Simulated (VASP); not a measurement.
# A single sheet of CrBr2: what the settings do to the level below the vacuum

Wanted: the error that each setting leaves in the work function or ionisation potential of a single sheet of CrBr2.

Main program and level: VASP 6.6.1; PBEsol, spin-polarised from a ferromagnetic start (one magnetic atom a cell); plane waves and PAW (Br, Cr), in the first sound run; inputs show where later runs differ.

### Step 1. Starting point

The cell holds 3 atoms: 2 Br and 1 Cr. Cell: a = 4.168 Å, b = 4.168 Å, c = 18.016 Å, α = 90.0°, β = 90.0°, γ = 52.1°. It derives from CrBr2. 1 sheet cut from a layered arrangement of the crystal. Vacuum lies along c.

Structure file:

```cif
data_structure
_symmetry_space_group_name_H-M 'P 1'
_symmetry_Int_Tables_number 1
_cell_length_a 4.1684
_cell_length_b 4.1684
_cell_length_c 18.0161
_cell_angle_alpha 90.000
_cell_angle_beta 90.000
_cell_angle_gamma 52.115
_cell_volume 247.06
loop_
_atom_site_label
_atom_site_type_symbol
_atom_site_fract_x
_atom_site_fract_y
_atom_site_fract_z
_atom_site_occupancy
Br1 Br 0.52609 0.52609 0.58371 1
Br2 Br 0.27981 0.27981 0.41629 1
Cr3 Cr 0.90295 0.90295 0.50000 1
```

### Step 2. The base run

The base run sets the number that all others are held against.

Input file INCAR:

```
SYSTEM = CrBr2
PREC = Normal
ENCUT = 350
EDIFF = 1E-06
NELM = 120
ISMEAR = 0
SIGMA = 0.05
LREAL = .FALSE.
ALGO = Normal
GGA = PS
NBANDS = 17
ISPIN = 2
MAGMOM = 0 0 3
LMAXMIX = 4
LORBIT = 11
LWAVE = .FALSE.
LCHARG = .FALSE.
KPAR = 4
IDIPOL = 3
LDIPOL = .TRUE.
DIPOL = 0.5 0.5 0.5
LVHAR = .TRUE.
LVACPOTAV = .TRUE.
NEDOS = 1500
```

Input file POSCAR:

```
CrBr2
1.0
    4.1683699850      0.0000000000      0.0000000000
    2.5597016450      3.2898686630      0.0000000000
    0.0000000000      0.0000000000     18.0160793074
Br Cr
2 1
Direct
    0.5260881120      0.5260881120      0.5837052070
    0.2798100870      0.2798100870      0.4162947930
    0.9029490990      0.9029490990      0.5000000000
```

Input file KPOINTS:

```
Automatic mesh
0
Gamma
8 8 1
0 0 0
```

Potentials, in the order of the species: Br and Cr (PBE family, release 64).

Started as:

```bash
mpirun -np 4 vasp_std
```

Log:

```text
[banner, memory and clock lines left out]
running    4 mpi-ranks, on    1 nodes
 distrk:  each k-point on    1 cores,    4 groups
 distr:  one band on    1 cores,    1 groups

 POSCAR found type information on POSCAR BrCr
 POSCAR found :  2 types and       3 ions
|                                                                             |
|               ----> ADVICE to this user running VASP <----                  |
|                                                                             |
|     You enforced a specific xc type in the INCAR file but a different       |
|     [... a line on the potential file left out ...]
|     I HOPE YOU KNOW WHAT YOU ARE DOING!                                     |
|                                                                             |

 LDA part: xc-table for (Slater+PW92), standard interpolation
 POSCAR, INCAR and KPOINTS ok, starting setup
 FFT: planning ... GRIDC
 FFT: planning ... GRID_SOFT
 FFT: planning ... GRID
 WAVECAR not read
 entering main loop
       N       E                     dE             d eps       ncg     rms          rms(c)
DAV:   1     0.141778092920E+03    0.14178E+03   -0.51179E+03  1428   0.618E+02
DAV:   2     0.816113998678E+01   -0.13362E+03   -0.12610E+03  1711   0.172E+02
DAV:   3    -0.148310065697E+02   -0.22992E+02   -0.22481E+02  2073   0.783E+01
DAV:   4    -0.156471109124E+02   -0.81610E+00   -0.81425E+00  1760   0.193E+01
DAV:   5    -0.156724381846E+02   -0.25327E-01   -0.25316E-01  2085   0.307E+00    0.109E+01
DAV:   6    -0.154665190545E+02    0.20592E+00   -0.10125E+01  2074   0.332E+01    0.906E+00
DAV:   7    -0.152251726847E+02    0.24135E+00   -0.76736E-01  1999   0.167E+01    0.454E+00
DAV:   8    -0.151142783536E+02    0.11089E+00   -0.25021E-01  2032   0.417E+00    0.210E+00
DAV:   9    -0.150234535262E+02    0.90825E-01   -0.57790E-02  2077   0.241E+00    0.790E-01
DAV:  10    -0.151358418175E+02   -0.11239E+00   -0.15400E-02  1927   0.819E-01    0.432E-01
DAV:  11    -0.152682513014E+02   -0.13241E+00   -0.39037E-02  1610   0.827E-01    0.321E-01
DAV:  12    -0.153763365677E+02   -0.10809E+00   -0.37995E-02  1752   0.884E-01    0.160E-01
DAV:  13    -0.154346824816E+02   -0.58346E-01   -0.11146E-02  1731   0.402E-01    0.918E-02
DAV:  14    -0.154610150439E+02   -0.26333E-01   -0.43069E-03  1878   0.234E-01    0.365E-02
DAV:  15    -0.154616122693E+02   -0.59723E-03   -0.20172E-04  1894   0.855E-02    0.162E-02
DAV:  16    -0.154617000274E+02   -0.87758E-04   -0.20365E-05  1727   0.243E-02    0.111E-02
DAV:  17    -0.154618616085E+02   -0.16158E-03   -0.28906E-05  1789   0.266E-02    0.491E-03
DAV:  18    -0.154620436734E+02   -0.18206E-03   -0.13656E-05  1869   0.156E-02    0.283E-03
DAV:  19    -0.154621213698E+02   -0.77696E-04   -0.53799E-06  1824   0.100E-02    0.196E-03
DAV:  20    -0.154621847751E+02   -0.63405E-04   -0.69825E-06  1710   0.982E-03    0.108E-03
DAV:  21    -0.154622091184E+02   -0.24343E-04   -0.18324E-06  1724   0.517E-03    0.644E-04
DAV:  22    -0.154622215170E+02   -0.12399E-04   -0.78463E-07  1490   0.344E-03    0.415E-04
DAV:  23    -0.154622264758E+02   -0.49588E-05   -0.36092E-07  1465   0.250E-03    0.228E-04
DAV:  24    -0.154622279556E+02   -0.14799E-05   -0.13673E-07  1377   0.169E-03    0.168E-04
DAV:  25    -0.154622287228E+02   -0.76711E-06   -0.29396E-08  1603   0.984E-04
|                                                                             |
|           W    W    AA    RRRRR   N    N  II  N    N   GGGG   !!!           |
|           W    W   A  A   R    R  NN   N  II  NN   N  G    G  !!!           |
|           W    W  A    A  R    R  N N  N  II  N N  N  G       !!!           |
|           W WW W  AAAAAA  RRRRR   N  N N  II  N  N N  G  GGG   !            |
|           WW  WW  A    A  R   R   N   NN  II  N   NN  G    G                |
|           W    W  A    A  R    R  N    N  II  N    N   GGGG   !!!           |
|                                                                             |
|     Did not find any points to average over, which means that no vacuum     |
|     field-free region was found. Please increase the size of  your cell     |
|     in the dimension of the dipole correction to obtain accurate            |
|     workfunction values.                                                    |
|                                                                             |

   1 F= -.15462229E+02 E0= -.15462229E+02  d E =-.114905E-10  mag=     4.0000
```

Wall time 15 s (4 MPI ranks of Intel Xeon 6975P-C (Granite Rapids), shared host); peak memory 1 GiB; 57 s of CPU time.

Lines that name or quote the potential files are left out of all logs, and their timing lines are given in words.

Parts of OUTCAR (step 2):

```text
ion  position               nearest neighbor table
   1  0.526  0.526  0.584-   3 2.55   3 2.55
   2  0.280  0.280  0.416-   3 2.55   3 2.55
   3  0.903  0.903  0.500-   2 2.55   2 2.55   1 2.55   1 2.55

  LATTYP: Found a base centered orthorhombic cell.
 ALAT       =     3.6621099994
 B/A-ratio  =     2.0450882145
 C/A-ratio  =     4.9195898840

 Subroutine GETGRP returns: Found  4 space group operations
 (whereof  2 operations were pure point group operations)

The static configuration has the point symmetry C_1h.
 The point group associated with its full space group is C_2h.

 Found     21 irreducible k-points:

   k-points           NKPTS =     21   k-points in BZ     NKDIM =     21   number of bands    NBANDS=     17

   dimension x,y,z NGX =    20 NGY =   20 NGZ =   84
   dimension x,y,z NGXF=    40 NGYF=   40 NGZF=  168

   ENCUT  =  350.0 eV  25.72 Ry    5.07 a.u.   6.36  6.36 27.48*2*pi/ulx,y,z

   NELECT =      20.0000    total number of electrons

 k-points in reciprocal lattice and weights: Automatic mesh
   0.00000000  0.00000000  0.00000000       0.016
   0.12500000  0.00000000  0.00000000       0.062
   0.25000000  0.00000000  0.00000000       0.062
   0.37500000  0.00000000  0.00000000       0.062
   0.50000000  0.00000000  0.00000000       0.031
   0.12500000  0.12500000  0.00000000       0.031
   0.25000000  0.12500000  0.00000000       0.062
   0.37500000  0.12500000  0.00000000       0.062
   0.50000000  0.12500000  0.00000000       0.062
[...]
-0.37500000  0.37500000  0.00000000       0.031
   0.50000000  0.50000000  0.00000000       0.016

 dipolmoment           0.000000      0.000000      0.000001 electrons x Angstroem

 average (electrostatic) potential at core
       1 -68.8370       2 -68.8371       3 -50.6460

 E-fermi :  -2.4734

 spin component 1
 k-point     1 :       0.0000    0.0000    0.0000
  band No.  band energies     occupation
    ...
      8      -5.0853      1.00000
      9      -4.1559      1.00000
     10      -3.7237      1.00000
     11      -3.6007      1.00000
     12      -2.7485      1.00000
     13      -1.7483      0.00000
     14       0.1953      0.00000
     15       0.9658      0.00000
     16       2.1516      0.00000
     17       2.3031      0.00000

 k-point     2 :       0.1250    0.0000    0.0000
  band No.  band energies     occupation
    ...
      8      -5.3080      1.00000
      9      -3.8767      1.00000
     10      -3.6898      1.00000
     11      -3.4761      1.00000
     12      -2.8546      1.00000
     13      -2.0419      0.00000
     14       0.7110      0.00000
     15       1.4444      0.00000
     16       2.3625      0.00000
     17       2.4943      0.00000

 k-point     3 :       0.2500    0.0000    0.0000
  band No.  band energies     occupation
    ...
      8      -5.4748      1.00000
      9      -3.7301      1.00000
     10      -3.6553      1.00000
     11      -3.3487      1.00000
     12      -2.9481      1.00000
     13      -2.1895      0.00000
     14       1.5745      0.00000
     15       1.8873      0.00000
     16       2.8322      0.00000
     17       2.9391      0.00000

 k-point     4 :       0.3750    0.0000    0.0000
  band No.  band energies     occupation
    ...
      8      -5.6284      1.00000
      9      -3.7882      1.00000
     10      -3.6725      1.00000
     11      -3.4521      1.00000
     12      -2.7871      1.00000
     13      -1.9526      0.00000
     14       1.4271      0.00000
     15       1.6362      0.00000
     16       3.5216      0.00000
     17       3.7439      0.00000

 k-point     5 :       0.5000    0.0000    0.0000
  band No.  band energies     occupation
    ...
      8      -5.6074      1.00000
      9      -3.8587      1.00000
     10      -3.7200      1.00000
     11      -3.4900      1.00000
     12      -2.7047      1.00000
     13      -1.7897      0.00000
     14       1.2101      0.00000
     15       1.4207      0.00000
     16       3.8172      0.00000
     17       4.2854      0.00000

 k-point     6 :       0.1250    0.1250    0.0000
  band No.  band energies     occupation
    ...
      8      -5.1673      1.00000
      9      -4.1599      1.00000
     10      -3.6779      1.00000
     11      -3.3725      1.00000
     12      -2.9300      1.00000
     13      -1.7610      0.00000
     14       0.5187      0.00000
     15       1.5690      0.00000
     16       2.2165      0.00000
     17       2.4573      0.00000

  Total       -1.1951959     -1.6471551     -1.1842390      0.2904413     -0.1584444     -0.3240327
  in kB       -7.7507649    -10.6816899     -7.6797105      1.8834926     -1.0275010     -2.1013302
  external PRESSURE =      -8.7040551 kB  Pullay stress =       0.0000000 kB

  energy-cutoff  :      350.00
  volume of cell :      247.06
      direct lattice vectors                 reciprocal lattice vectors
     4.168369985  0.000000000  0.000000000     0.239901929 -0.186657106  0.000000000
     2.559701645  3.289868663  0.000000000     0.000000000  0.303963502  0.000000000
     0.000000000  0.000000000 18.016079307     0.000000000  0.000000000  0.055505972

 POSITION                                       TOTAL-FORCE (eV/Angst)
 -----------------------------------------------------------------------------------
      3.53956      1.73076     10.51608        -0.107573     -0.052601     -0.376088
      1.88258      0.92054      7.50000         0.107573      0.052601      0.376088
      6.07511      2.97058      9.00804         0.000000      0.000000      0.000000
 -----------------------------------------------------------------------------------
    total drift:                                0.000107      0.000052      0.000076

  FREE ENERGIE OF THE ION-ELECTRON SYSTEM (eV)
  ---------------------------------------------------
  free  energy   TOTEN  =       -15.4622287228 eV

  energy  without entropy=      -15.4622287227  energy(sigma->0) =      -15.46222872

 vacuum level on the upper side and lower side of the slab         2.395         2.394

 total charge
# of ion       s       p       d       tot
------------------------------------------
    1        1.603   3.222   0.020   4.845
    2        1.603   3.222   0.020   4.845
    3        0.283   0.310   4.241   4.833
--------------------------------------------------
tot          3.489   6.754   4.281  14.524

 magnetization (x)
# of ion       s       p       d       tot
------------------------------------------
    1        0.000  -0.039   0.009  -0.029
    2        0.000  -0.039   0.009  -0.029
    3        0.058   0.034   3.662   3.754
--------------------------------------------------
tot          0.059  -0.045   3.681   3.695

[... 6 further parts left out ...]
```

The cell holds one magnetic atom, so no antiferromagnetic order fits into it. The gap is read on the k-mesh alone, so it is an upper bound where the band edges lie off the mesh. LASPH is off, so gradient terms of the non-spherical density inside the spheres are left out; for open d or f shells this can shift gaps and moments. The PAW data sets were made with PBE, which is usual practice but a small mismatch for other functionals. The data set Cr keeps the semicore shell frozen, which is cheaper and a little less accurate.

Numbers from this step:

* electronic cycles: 25
* electrons: 20
* free energy (TOTEN): -15.46 eV
* Fermi energy: -2.473 eV
* moment of the cell, from the last line of the log: 4 μB
* labelled metallic, from the levels on this mesh: no
* dipole moment: 0, 0, 1.00e-6 e·Å
* vacuum levels: 2.395, 2.394 eV
* ionisation potentials of the upper and lower face: 5.073, 5.072 eV
* electron affinities of the upper and lower face: 4.602, 4.601 eV
* highest filled level below the vacuum: 5.073 eV
* gap on the k-mesh: 0.4714 eV
* least direct gap on the k-mesh: 0.6207 eV

Spin moment in the PAW sphere by atom:

```
atom  spin moment in the PAW sphere (μB)
 Br1                               -0.03
 Br2                               -0.03
 Cr3                                3.75
```

Zero at the Fermi level. Planar average of the electrostatic potential against height:

| height (Å) | planar average of the electrostatic potential (eV) |
| --- | --- |
| 0.0 | 4.87 |
| 0.5 | 4.87 |
| 1.0 | 4.87 |
| 1.5 | 4.87 |
| 2.0 | 4.87 |
| 2.5 | 4.87 |
| 3.0 | 4.87 |
| 3.5 | 4.87 |
| 4.0 | 4.87 |
| 4.5 | 4.87 |
| 5.0 | 4.85 |
| 5.5 | 4.80 |
| 6.0 | 4.53 |
| 6.5 | 3.23 |
| 7.0 | -2.98 |
| 7.5 | -6.57 |
| 8.0 | -5.04 |
| 8.5 | -2.62 |
| 9.0 | -3.87 |
| 9.5 | -2.68 |
| 10.0 | -4.90 |
| 10.5 | -6.59 |
| 11.0 | -3.21 |
| 11.5 | 3.15 |
| 12.0 | 4.51 |
| 12.5 | 4.80 |
| 13.0 | 4.85 |
| 13.5 | 4.87 |
| 14.0 | 4.87 |
| 14.5 | 4.87 |
| 15.0 | 4.87 |
| 15.5 | 4.87 |
| 16.0 | 4.87 |
| 16.5 | 4.87 |
| 17.0 | 4.87 |
| 17.5 | 4.87 |

Density of states in the PAW spheres, an atom over height of the layer and energy from the Fermi level.

Ten even steps from '0' (0.00 states/eV) to '9' (3.81 states/eV), each cell a mean:
```
030
000
040
040
090
020
000
000
101
414
313
212
212
212
111
101
000
000
000
000
000
000
```
Columns: height of the layer (Å) from 7.5 to 10.5; rows upwards: energy from the Fermi level (eV) from -7.9 to 0.5.

Force by atom:

| atom | x (eV/Å) | y (eV/Å) | z (eV/Å) | size |
| --- | --- | --- | --- | --- |
| Br1 | -0.108 | -0.053 | -0.376 | 0.395 |
| Br2 | 0.108 | 0.053 | 0.376 | 0.395 |
| Cr3 | 0.000 | 0.000 | 0.000 | 0.000 |

The highest filled level lies 5.07 eV below the vacuum at the upper face.

Only the dipole across the slab is computed (IDIPOL = 3); zeros along the plane are no results.

The map of layer states is cut here 0.5 eV above the Fermi level, so it leaves out the states above that.

### Going back: LASPH was left off

The input of the single point in step 2 doesn't set LASPH, which is off by default. Inside the PAW spheres, exchange and correlation then miss part of what the density's non-spherical shape contributes. That usually matters most for d and f shells, such as those of Cr, and VASP doesn't warn of it.

The log of the same run has this warning:

```text
 -----------------------------------------------------------------------------
|                                                                             |
|           W    W    AA    RRRRR   N    N  II  N    N   GGGG   !!!           |
|           W    W   A  A   R    R  NN   N  II  NN   N  G    G  !!!           |
|           W    W  A    A  R    R  N N  N  II  N N  N  G       !!!           |
|           W WW W  AAAAAA  RRRRR   N  N N  II  N  N N  G  GGG   !            |
|           WW  WW  A    A  R   R   N   NN  II  N   NN  G    G                |
|           W    W  A    A  R    R  N    N  II  N    N   GGGG   !!!           |
|                                                                             |
|     Did not find any points to average over, which means that no vacuum     |
|     field-free region was found. Please increase the size of  your cell     |
|     in the dimension of the dipole correction to obtain accurate            |
|     workfunction values.                                                    |
|                                                                             |
 -----------------------------------------------------------------------------
```

Levels are measured from the potential in the vacuum, so it has to be flat there. Widening the vacuum shows whether it was wide enough.

The rerun turns LASPH on and has 16 Å more vacuum, with the slab unchanged. Its thresholds are tighter too, and the first input is also run with tightened thresholds, to tell their effect from the setting's. Gentler mixing helps it to converge. Changes to INCAR:

```diff
-EDIFF = 1E-06
+EDIFF = 1E-08
-NELM = 120
+NELM = 500
+AMIN = 0.01
+AMIX = 0.1
+BMIX = 1
+AMIX_MAG = 0.4
+BMIX_MAG = 1
+LASPH = .TRUE.
```

Started by `mpirun -np 4 vasp_std`, it ends with:

```text
DAV:  59    -0.154814731812E+02   -0.74066E-07   -0.38455E-10  1586   0.928E-05    0.178E-05
DAV:  60    -0.154814732546E+02   -0.73375E-07   -0.19317E-10  1266   0.829E-05    0.117E-05
DAV:  61    -0.154814732629E+02   -0.82409E-08   -0.26834E-11  1664   0.477E-05
```

The runs side by side:

| run | LASPH | cell height (Å) | gap (eV) | direct gap (eV) | largest atomic moment (μB) | valence top below the vacuum, lower face (eV) | wall time |
| --- | --- | --- | --- | --- | --- | --- | --- |
| first run | off | 18.0 | 0.471 | 0.621 | 3.754 | 5.072 | 15 s |
| tighter thresholds and a steadier solver | off | 18.0 | 0.471 | 0.621 | 3.754 | 5.074 | 84 s |
| test | on | 26.0 | 0.524 | 0.672 | 3.750 | 5.081 | 2.4 min |
| rerun | on | 34.0 | 0.524 | 0.672 | 3.750 | 5.081 | 3.5 min |

The last step of the series changes these results by at most 0.001 eV and 0.001 μB, which is about how well the rerun is converged in these settings. The rerun's log still has the warning on the vacuum. The first run was on 4 MPI ranks of Intel Xeon 6975P-C (Granite Rapids), shared host. The new runs used another build of VASP 6.6.1, on 4 MPI ranks of AMD EPYC (Zen 4) in a virtual machine, shared host.

Other runs of this study shared this setting, and were rerun too:

| run | quantity | first | rerun | wall time, on various hosts |
| --- | --- | --- | --- | --- |
| PBEsol single point, SIGMA 0.02 eV, with tighter thresholds too in the rerun | gap (eV) | 0.471 | 0.524 | 15 s (4 ranks) → 3.6 min (4 ranks) |
|  | direct gap (eV) | 0.621 | 0.672 |  |
| PBEsol single point, SIGMA 0.4 eV, with tighter thresholds too in the rerun | largest atomic moment (μB) | 3.751 | 3.748 | 15 s (4 ranks) → 3.5 min (4 ranks) |

The gap goes from 0.471 to 0.524 eV (+11.2 %) and the direct gap goes from 0.621 to 0.672 eV (+8.2 %). The new values replace the first ones. The other numbers above are still those of the first settings.

(Continued in part 2 of 5.)

[Lines on the potential files, build, host, timing and source positions are cut from VASP's logs without a mark.]

[Logs are printed without paths, hosts, clocks, repeated set-up lines and the standing remarks that a program may print on its own settings, such as how far it seeks lower states.]

[Hosts, paths, dates, database ids (printed as entryN), source tags and the programs' standing remarks are cut or masked in the printed files.]

[In band tables of VASP the shares of atoms and orbitals are scaled to a sum of 1 inside the atoms' spheres.]

[Runs that stopped without an error message from VASP are left out.]
